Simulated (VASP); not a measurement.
# BP (F-43m) in VASP: a series of runs

BP is run at these levels: r2SCAN; tasks: dielectric tensor.

All numbers are computed with VASP 6.6.1; they aren't measurements. Logs are shortened: lines on timing, memory, paths and dates and some standing lists are left out, and cuts for length are marked.

### Step 1. The cell of the first run

It takes space group F-43m (No. 216, cubic). Conventional cell: a = 4.446 Å, b = 4.446 Å, c = 4.446 Å, α = 90.00°, β = 90.00°, γ = 90.00°. Within 2.6 Å of B (site symmetry -43m) lie 4 P at 1.93 Å. P (site symmetry -43m) has 4 B at 1.93 Å within 2.6 Å.

### Step 2. Dielectric tensor, r2SCAN (strain -2.0%)

INCAR reads:

```
SYSTEM = BP
PREC = Accurate
ENCUT = 520
EDIFF = 1E-8
ISMEAR = 0
SIGMA = 0.01
LREAL = .FALSE.
LASPH = .TRUE.
NELM = 80
ALGO = Normal
ISIF = 2
LWAVE = .FALSE.
LCHARG = .FALSE.
METAGGA = R2SCAN
LMIXTAU = .TRUE.
LCALCEPS = .TRUE.
```

KPOINTS reads:

```
regular mesh
0
G
  8 8 8
  0 0 0
```

POSCAR reads:

```
BP
1.0
    0.0000000000      2.2229493555      2.2229493555
    2.2229493555      0.0000000000      2.2229493555
    2.2229493555      2.2229493555      0.0000000000
B P
1 1
Direct
    0.0000000000      0.0000000000      0.0000000000
    0.2500000000      0.2500000000      0.2500000000
```

Potentials or basis: VASP PAW PBE potentials, release 64 (B, P).

On the command line:

```
$ cat potpaw_PBE.64/B/POTCAR potpaw_PBE.64/P/POTCAR > POTCAR
$ mpirun -np 1 vasp_std > vasp.out
```

OUTCAR:

```text
SYSTEM = BP
   PREC = Accurate
   ENCUT = 520
   EDIFF = 1E-8
   ISMEAR = 0
   LREAL = .FALSE.
   LASPH = .TRUE.
   NELM = 80
   ISIF = 2
   METAGGA = R2SCAN

 ion  position               nearest neighbor table
   1  0.000  0.000  0.000-   2 1.93   2 1.93   2 1.93   2 1.93
   2  0.250  0.250  0.250-   1 1.93   1 1.93   1 1.93   1 1.93

  LATTYP: Found a face centered cubic cell.
 ALAT       =     4.4458987110

  Lattice vectors:

 A1 = (   0.0000000000,   2.2229493555,   2.2229493555)
 A2 = (   2.2229493555,   0.0000000000,   2.2229493555)
 A3 = (   2.2229493555,   2.2229493555,   0.0000000000)

Analysis of symmetry for initial positions (statically):
=====================================================================
 Subroutine PRICEL returns:
 Original cell was already a primitive cell.

 Routine SETGRP: Setting up the symmetry group for a
 face centered cubic supercell.

 Subroutine GETGRP returns: Found 24 space group operations
 (whereof 24 operations were pure point group operations)
 out of a pool of 48 trial point group operations.

The static configuration has the point symmetry T_d .

Analysis of symmetry for dynamics (positions and initial velocities):
=====================================================================
 Subroutine PRICEL returns:
 Original cell was already a primitive cell.

 Routine SETGRP: Setting up the symmetry group for a
 face centered cubic supercell.

 Subroutine GETGRP returns: Found 24 space group operations
 (whereof 24 operations were pure point group operations)
 out of a pool of 48 trial point group operations.

The dynamic configuration has the point symmetry T_d .

 Subroutine INISYM returns: Found 24 space group operations
 (whereof 24 operations are pure point group operations),
 and found     1 'primitive' translations

----------------------------------------------------------------------------------------

                                     Primitive cell

  volume of cell :      21.9694

  direct lattice vectors                    reciprocal lattice vectors
     0.000000000  2.222949355  2.222949355    -0.224926402  0.224926402  0.224926402
     2.222949355  0.000000000  2.222949355     0.224926402 -0.224926402  0.224926402
     2.222949355  2.222949355  0.000000000     0.224926402  0.224926402 -0.224926402

  length of vectors
[... 129 lines left out ...]
  energy without entropy =      -17.26629822  energy(sigma->0) =      -17.26629822

 E-fermi :   8.1926     XC(G=0): -11.7814

 val. band max:        8.1378568980   @ k =   0.0000   0.0000   0.0000
 cond. band min:   10000.0000000000   @ k =   0.0000   0.0000   0.0000
 fundamental gap:   9991.8621431020
 Fermi energy:         8.1925823481

 k-point     1 :       0.0000    0.0000    0.0000
  band No.  band energies     occupation
      1      -8.7007      2.00000
      2       8.1374      2.00000
      3       8.1375      2.00000
      4       8.1379      2.00000
      5   10000.0000      0.00000
      6   10000.0000      0.00000
      7   10000.0000      0.00000
      8   10000.0000      0.00000
[... 243 lines left out ...]
 k-point    24 :      -0.3750    0.2500    0.1250
  band No.  band energies     occupation
      1      -4.2173      2.00000
      2      -1.1752      2.00000
      3       3.1738      2.00000
      4       4.6679      2.00000
      5   10000.0000      0.00000
      6   10000.0000      0.00000
      7   10000.0000      0.00000
      8   10000.0000      0.00000

 [... further k-points ...]

------------------------ aborting loop because EDIFF is reached ----------------------------------------

            Ionic dipole moment: p[ion]=(     5.55737     5.55737     5.55737 ) |e| Angst

 Total electronic dipole moment: p[elc]=(     0.00071     0.00071     0.00995 ) |e| Angst

 MACROSCOPIC STATIC DIELECTRIC TENSOR (including local field effects)
 ------------------------------------------------------
           8.614703     0.000000    -0.000000
          -0.000000     8.614703     0.000000
          -0.000000    -0.000000     8.614703
 ------------------------------------------------------

 PIEZOELECTRIC TENSOR (including local field effects) (e Angst)
          XX          YY          ZZ          XY          YZ          ZX
  --------------------------------------------------------------------------------
  x    -0.00000    -0.00000    -0.00000    -0.00000     0.22837     0.00000
  y     0.00000     0.00000     0.00000     0.00000    -0.00000     0.22837
  z    -0.00000    -0.00000    -0.00000     0.22837    -0.00000    -0.00000

 PIEZOELECTRIC TENSOR (including local field effects) (C/m^2)
          XX          YY          ZZ          XY          YZ          ZX
  --------------------------------------------------------------------------------
  x    -0.00000    -0.00000    -0.00000    -0.00000     0.16655     0.00000
  y     0.00000     0.00000     0.00000     0.00000    -0.00000     0.16655
  z    -0.00000    -0.00000    -0.00000     0.16655    -0.00000    -0.00000

 BORN EFFECTIVE CHARGES (including local field effects) (in |e|, cummulative output)
 ---------------------------------------------------------------------------------
 ion    1
    1    -0.64797     0.00000     0.00000
    2    -0.00000    -0.64797    -0.00000
    3     0.00000    -0.00000    -0.64797
 ion    2
    1     0.64797     0.00000    -0.00000
    2     0.00000     0.64797     0.00000
    3     0.00000     0.00000     0.64797

  FORCE on cell =-STRESS in cart. coord.  units (eV):
  Direction    XX          YY          ZZ          XY          YZ          ZX
  --------------------------------------------------------------------------------------
  -------------------------------------------------------------------------------------
  Total        1.4985666      1.4985666      1.4985666      0.0000000     -0.0000000     -0.0000000
  in kB      109.2868530    109.2868530    109.2868530      0.0000000     -0.0000000     -0.0000000
  external PRESSURE =     109.2868530 kB  Pullay stress =       0.0000000 kB

 VOLUME and BASIS-vectors are now :
 -----------------------------------------------------------------------------
  energy-cutoff  :      520.00
  volume of cell :       21.97
      direct lattice vectors                 reciprocal lattice vectors
     0.000000000  2.222949355  2.222949355    -0.224926402  0.224926402  0.224926402
     2.222949355  0.000000000  2.222949355     0.224926402 -0.224926402  0.224926402
     2.222949355  2.222949355  0.000000000     0.224926402  0.224926402 -0.224926402

 POSITION                                       TOTAL-FORCE (eV/Angst)
 -----------------------------------------------------------------------------------
      0.00000      0.00000      0.00000        -0.000000      0.000000      0.000000
      1.11147      1.11147      1.11147         0.000000      0.000000     -0.000000
 -----------------------------------------------------------------------------------
    total drift:                                0.000000      0.000000      0.000000

  FREE ENERGIE OF THE ION-ELECTRON SYSTEM (eV)
  ---------------------------------------------------
  free  energy   TOTEN  =       -17.2662982231 eV

  energy  without entropy=      -17.2662982231  energy(sigma->0) =      -17.26629822
```

stdout:

```text
POSCAR found type information on POSCAR B P
 POSCAR found :  2 types and       2 ions
 scaLAPACK will be used
 -----------------------------------------------------------------------------
|                                                                             |
[... 110 lines left out ...]
 p_tot=(  0.556E+01  0.557E+01  0.556E+01 )
dp_tot=(  0.608E-05  0.928E-02  0.606E-05 )  diag[e(oo)]=(    ---    8.64318    ---   )
 p_tot=(  0.556E+01  0.557E+01  0.556E+01 )
dp_tot=(  0.614E-05  0.929E-02  0.612E-05 )  diag[e(oo)]=(    ---    8.65055    ---   )
 p_tot=(  0.556E+01  0.557E+01  0.556E+01 )
dp_tot=(  0.617E-05  0.928E-02  0.615E-05 )  diag[e(oo)]=(    ---    8.64086    ---   )
 p_tot=(  0.556E+01  0.557E+01  0.556E+01 )
dp_tot=(  0.620E-05  0.926E-02  0.618E-05 )  diag[ [...]
```

It took 6.1 min on 1 thread of Intel Xeon 6975P-C (Granite Rapids), shared host; peak memory 0.25 GiB.

What came out:

- Band gap on the k mesh: 1.40 eV, indirect (least direct gap 3.74 eV)
- Electronic dielectric tensor (diagonal): 8.61
- Born charges (mean of the diagonal): B -0.65; P +0.65 e

Electronic dielectric tensor:
```
8.61 0.00 0.00
0.00 8.61 0.00
0.00 0.00 8.61
```

Born effective charge tensors (e):
atom 1, B
```
-0.65  0.00  0.00
 0.00 -0.65  0.00
 0.00  0.00 -0.65
```
atom 2, P
```
0.65 0.00 0.00
0.00 0.65 0.00
0.00 0.00 0.65
```

Dipole moments of the cell (e·Å, modulo the quantum; the electronic one includes what the last applied field induces): ionic 5.557, 5.557, 5.557; electronic 0.001, 0.001, 0.010

Caveat: the cell differs from its parent crystal (strain -2.0%); the PAW data sets were made with another functional, which shifts forces and pressure a little. A k mesh can miss the band edges.

### Step 3. Dielectric tensor, r2SCAN (strain -1.0%)

INCAR reads:

```
PREC = Accurate ; ENCUT = 520
EDIFF = 1E-8 ; ISMEAR = 0
SIGMA = 0.01 ; LREAL = F
LASPH = T ; NELM = 60
ALGO = Normal ; ISIF = 2
LWAVE = F ; LCHARG = F
METAGGA = R2SCAN ; LMIXTAU = T
LCALCEPS = T
```

KPOINTS reads:

```
regular mesh
0
Gamma
  8 8 8
```

POSCAR reads:

```
BP
1.0
    0.0000000000      2.2456325122      2.2456325122
    2.2456325122      0.0000000000      2.2456325122
    2.2456325122      2.2456325122      0.0000000000
B P
1 1
Direct
    0.0000000000      0.0000000000      0.0000000000
    0.2500000000      0.2500000000      0.2500000000
```

Potentials or basis: VASP PAW PBE potentials, release 64 (B, P).

On the command line:

```
$ cat potpaw_PBE.64/B/POTCAR potpaw_PBE.64/P/POTCAR > POTCAR
$ mpirun -np 1 vasp_std > vasp.out
```

OUTCAR:

```text
PREC = Accurate
   ENCUT = 520
   EDIFF = 1E-8
   ISMEAR = 0
   LREAL = F
   LASPH = T
   NELM = 60
   ISIF = 2
   METAGGA = R2SCAN

 ion  position               nearest neighbor table
   1  0.000  0.000  0.000-   2 1.94   2 1.94   2 1.94   2 1.94
   2  0.250  0.250  0.250-   1 1.94   1 1.94   1 1.94   1 1.94

  LATTYP: Found a face centered cubic cell.
 ALAT       =     4.4912650244

  Lattice vectors:

 A1 = (   0.0000000000,   2.2456325122,   2.2456325122)
 A2 = (   2.2456325122,   0.0000000000,   2.2456325122)
 A3 = (   2.2456325122,   2.2456325122,   0.0000000000)

Analysis of symmetry for initial positions (statically):
=====================================================================
 Subroutine PRICEL returns:
 Original cell was already a primitive cell.

 Routine SETGRP: Setting up the symmetry group for a
[... 458 lines left out ...]
  x     0.00000     0.00000     0.00000     0.00000     0.16201     0.00000
  y     0.00000     0.00000     0.00000     0.00000     0.00000     0.16201
  z     0.00000     0.00000     0.00000     0.16201    -0.00000    -0.00000

 PIEZOELECTRIC TENSOR (including local field effects) (C/m^2)
          XX          YY          ZZ          XY          YZ          ZX
  --------------------------------------------------------------------------------
  x     0.00000     0.00000     0.00000     0.00000     0.11461     0.00000
  y     0.00000     0.00000     0.00000     0.00000     0.00000     0.11461
  z     0.00000     0.00000     0.00000     0.11461    -0.00000    -0.00000

 BORN EFFECTIVE CHARGES (including local field effects) (in |e|, cummulative output)
 ---------------------------------------------------------------------------------
 ion    1
    1    -0.54422     0.00000     0.00000
    2     0.00000    -0.54422    -0.00000
    3    -0.00000     0.00000    -0.54422
 ion    2
    1     0.54422     0.00000    -0.00000
    2    -0.00000     0.54422     0.00000
    3     0.00000     0.00000     0.54422

  FORCE on cell =-STRESS in cart. coord.  units (eV):
  Direction    XX          YY          ZZ          XY          YZ          ZX
  --------------------------------------------------------------------------------------
  -------------------------------------------------------------------------------------
  Total        0.6886208      0.6886208      0.6886208     -0.0000000     -0.0000000      0.0000000
  in kB       48.7129783     48.7129783     48.7129783     -0.0000000     -0.0000000      0.0000000
  external PRESSURE =      48.7129783 kB  Pullay stress =       0.0000000 kB

 VOLUME and BASIS-vectors are now :
 -----------------------------------------------------------------------------
  energy-cutoff  :      520.00
  volume of cell :       22.65
      direct lattice vectors                 reciprocal lattice vectors
     0.000000000  2.245632512  2.245632512    -0.222654418  0.222654418  0.222654418
     2.245632512  0.000000000  2.245632512     0.222654418 -0.222654418  0.222654418
     2.245632512  2.245632512  0.000000000     0.222654418  0.222654418 -0.222654418

 POSITION                                       TOTAL-FORCE (eV/Angst)
 -----------------------------------------------------------------------------------
      0.00000      0.00000      0.00000         0.000000     -0.000000     -0.000000
      1.12282      1.12282      1.12282        -0.000000      0.000000      0.000000
 -----------------------------------------------------------------------------------
    total drift:                                0.000000      0.000000      0.000000

  FREE ENERGIE OF THE ION-ELECTRON SYSTEM (eV)
  ---------------------------------------------------
  free  energy   TOTEN  =       -17.2999511704 eV

  energy  without entropy=      -17.2999511704  energy(sigma->0) =      -17.29995117
```

OSZICAR:

```text
N       E                     dE             d eps       ncg     rms          rms(c)
DAV:   1     0.349291466875E+01    0.34929E+01   -0.43371E+03   472   0.925E+02
DAV:   2    -0.189882899260E+02   -0.22481E+02   -0.21561E+02   768   0.112E+02
DAV:   3    -0.192106077839E+02   -0.22232E+00   -0.22232E+00   512   0.146E+01
[... 12 lines left out ...]
DMP:  10    -0.172999510366E+02   -0.11798E-06   -0.81340E-07  1200   0.104E-06   0.190E-06
DMP:  11    -0.172999510966E+02   -0.60059E-07   -0.43890E-07  1200   0.592E-07   0.972E-07
DMP:  12    -0.172999511304E+02   -0.33766E-07   -0.26789E-07  1200   0.362E-07   0.593E-07
DMP:  13    -0.172999511515E+02   -0.21132E-07   -0.15809E-07  1200   0.194E-07   0.388E-07
DMP:  14    -0.172999511638E+02   -0.12331E-07   -0.84384E-08  1200   0.958E-08   0.222E-07
DMP:  15    -0.172999511704E+02   -0.65405E-08   -0.44774E-08  1200   0.513E-08   0.117E-07
   1 F= -.17299951E+02 E0= -.17299951E+02  d E =-.691145E-17
```

stdout:

```text
POSCAR found type information on POSCAR B P
 POSCAR found :  2 types and       2 ions
 scaLAPACK will be used
 -----------------------------------------------------------------------------
|                                                                             |
[... 110 lines left out ...]
 p_tot=(  0.562E+01  0.562E+01  0.562E+01 )
dp_tot=(  0.628E-05  0.957E-02  0.626E-05 )  diag[e(oo)]=(    ---    8.64970    ---   )
 p_tot=(  0.562E+01  0.562E+01  0.562E+01 )
dp_tot=(  0.634E-05  0.958E-02  0.632E-05 )  diag[e(oo)]=(    ---    8.65684    ---   )
 p_tot=(  0.562E+01  0.562E+01  0.562E+01 )
dp_tot=(  0.638E-05  0.957E-02  0.635E-05 )  diag[e(oo)]=(    ---    8.64693    ---   )
 p_tot=(  0.562E+01  0.562E+01  0.562E+01 )
dp_tot=(  0.640E-05  0.955E-02  0.638E-05 )  diag[ [...]
```

Run time: 6 min. Hardware: 1 thread of Intel Xeon 6975P-C (Granite Rapids), shared host; peak memory 0.25 GiB.

What came out:

```yaml
Band_gap_on_the_k_mesh: 1.44 eV, indirect (least direct gap 3.69 eV)
Electronic_dielectric_tensor_diagonal: 8.62
Born_charges_mean_of_the_diagonal: B -0.54; P +0.54 e
```

Electronic dielectric tensor:
```
8.62 0.00 0.00
0.00 8.62 0.00
0.00 0.00 8.62
```

Born effective charge tensors (e):
atom 1, B
```
-0.54  0.00  0.00
 0.00 -0.54  0.00
 0.00  0.00 -0.54
```
atom 2, P
```
0.54 0.00 0.00
0.00 0.54 0.00
0.00 0.00 0.54
```

Dipole moments of the cell (e·Å, modulo the quantum; the electronic one includes what the last applied field induces): ionic 5.614, 5.614, 5.614; electronic 0.001, 0.001, 0.010

Caveat: the cell differs from its parent crystal (strain -1.0%); the PAW data sets were made with another functional, which shifts forces and pressure a little.

Where the log of VASP gives a gap of about 10000 eV, its empty bands hold a placeholder energy. The results here don't use that gap.

A second look at the settings:

There is a warning in the output of the VASP runs behind these results:

```
One or more components of EFIELD_PEAD are too large for comfort. In
all probability, you are too near to the onset of Zener tunneling.
Possible SOLUTIONS:
) Choose a smaller electric field.
) Use a less dense grid of k-points.
```

The finite field is too strong for this gap and k mesh. Near the onset of Zener tunnelling the polarised state is no longer stable, and the response needn't be linear. A weaker field also needs a tight EDIFF, as the signal shrinks with it.

The runs in the next table were repeated with the change shown and all else as before. The warning no longer appears.

| run | change | quantity | first run | second run |
| --- | --- | --- | --- | --- |
| BP, r2SCAN, 8×8×8 mesh, input cell of 11.32 Å³ per atom | EFIELD_PEAD default → 0.002 0.002 0.002 | electronic dielectric constant, mean of the diagonal | 8.62 | 8.53 |
| BP, r2SCAN, 8×8×8 mesh, input cell of 10.98 Å³ per atom | EFIELD_PEAD default → 0.002 0.002 0.002 | electronic dielectric constant, mean of the diagonal | 8.61 | 8.52 |

The weaker fields' signals are nearer the noise of the electronic convergence, so the differences are a guide to the uncertainty rather than corrections.

All runs used VASP 6.6.1, the later ones in a build with local bug fixes that don't change this comparison. The second runs took 248 s to 5.4 min each on one core of an Intel Xeon, on a shared host.
